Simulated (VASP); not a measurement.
The system is Si5S.

```
Si S
1.0
     2.57936    0.00000    0.00000
    -1.28968    2.23379    0.00000
     0.00000    0.00000   16.34023
Si S
5 1
Direct
  0.66667 0.33333 0.81714
  0.33333 0.66667 0.66003
  0.66667 0.33333 0.50000
  0.33333 0.66667 0.33997
  0.66667 0.33333 0.18286
  0.33333 0.66667 0.00000
```

The cell was generated, and may not be a known phase.

```yaml
Program: VASP 6.6.1
Task: relaxation of cell and atoms
Functional: PBE
Potentials_or_basis: VASP PAW PBE potentials, release 64 (Si, S)
Cutoff: 600 eV
k_mesh: 18 × 18 × 4
Occupations: gaussian, width 0.1 eV
Spin: no spin polarisation
```

At the start: pressure -0.1 GPa; volume 15.69 Å³/atom.

Where does the relaxation end?

Over 17 steps the energy falls by 45.0 meV/atom and the volume is 15.04 Å³/atom (-4.2 %); space group P-6m2 (No. 187, to 0.1 Å) before and after.

Step by step:
```tsv
step	energy change (eV)	largest force (eV/Å)	pressure (GPa)	volume (Å³)
1	0.0000	0.3307	-0.08	94.15
2	-0.1223	0.1900	-1.17	93.98
3	-0.1864	0.0873	-1.75	93.65
4	-0.2260	0.2091	-1.72	92.55
5	-0.2300	0.1543	-1.96	93.20
6	-0.2416	0.1383	-1.85	92.90
7	-0.2474	0.1649	1.26	89.19
8	-0.2543	0.1555	-0.11	90.75
9	-0.2593	0.0883	0.07	90.48
10	-0.2606	0.0559	0.22	90.26
11	-0.2607	0.0471	0.26	90.18
12	-0.2693	0.0263	-0.30	90.69
13	-0.2693	0.0268	-0.30	90.68
14	-0.2694	0.0352	-0.18	90.56
15	-0.2699	0.0164	-0.23	90.57
16	-0.2699	0.0176	-0.23	90.57
17	-0.2701	0.0084	0.08	90.22
```

Final structure:
```
Si S
1.0
     2.68772    0.00000    0.00000
    -1.34386    2.32763    0.00000
     0.00000    0.00000   14.42113
Si S
5 1
Direct
  0.66667 0.33333 0.81452
  0.33333 0.66667 0.65892
  0.66667 0.33333 0.50000
  0.33333 0.66667 0.34108
  0.66667 0.33333 0.18548
  0.33333 0.66667 0.00000
```

Caveat: the highest band isn't always empty, so the run may have too few bands.

The PBE cell relaxation behind this (6 atoms in its input) needed 30 min (wall time) on one MPI rank of Intel Xeon Platinum 8488C (Sapphire Rapids). The command was `mpirun -np 1 vasp_std > vasp.out`. The host was shared with other jobs, which can slow a run.

Refining the calculation:

The output of the VASP run above holds a warning:

```
Your highest band is occupied at some k-points! Unless you are
performing a calculation for an insulator or semiconductor, without
unoccupied bands, you have included TOO FEW BANDS!! Please increase
the parameter NBANDS in file INCAR to ensure that the highest band
is unoccupied at all k-points. It is always recommended to include
a few unoccupied bands to accelerate the convergence of
molecular-dynamics runs (even for insulators or semiconductors),
since the presence of unoccupied bands improves wavefunction
prediction and helps to suppress 'band-crossings'.
```

With 17 bands the highest one wasn't always empty. A run without an empty band can't tell whether further states should be occupied, and if they should, its results are off.

The run was repeated with this line in the INCAR, and nothing else changed:

```
NBANDS = 24
```

The warning no longer appears.

|  | first run | second run |
| --- | --- | --- |
| energy per atom, σ → 0 (eV) | -4.5929 | -4.5980 |
| relaxed volume per atom (Å³) | 15.04 | 15.08 |
| relaxed length of the first cell vector (Å) | 2.688 | 2.678 |
| relaxed length of the third cell vector (Å) | 14.421 | 14.568 |

With the change the energy per atom falls by 0.0051 eV. As far as this setting goes, the second run's values are the better ones. But the second run ends far from its input cell, whose plane waves it kept, so it should be relaxed again from there. The other settings and the input cell are as before, and weren't tested.

Both runs used VASP 6.6.1, the later one in a build with local bug fixes that don't change this comparison. The second took 31 min on one core of an Intel Xeon Platinum 8375C, on a shared host.
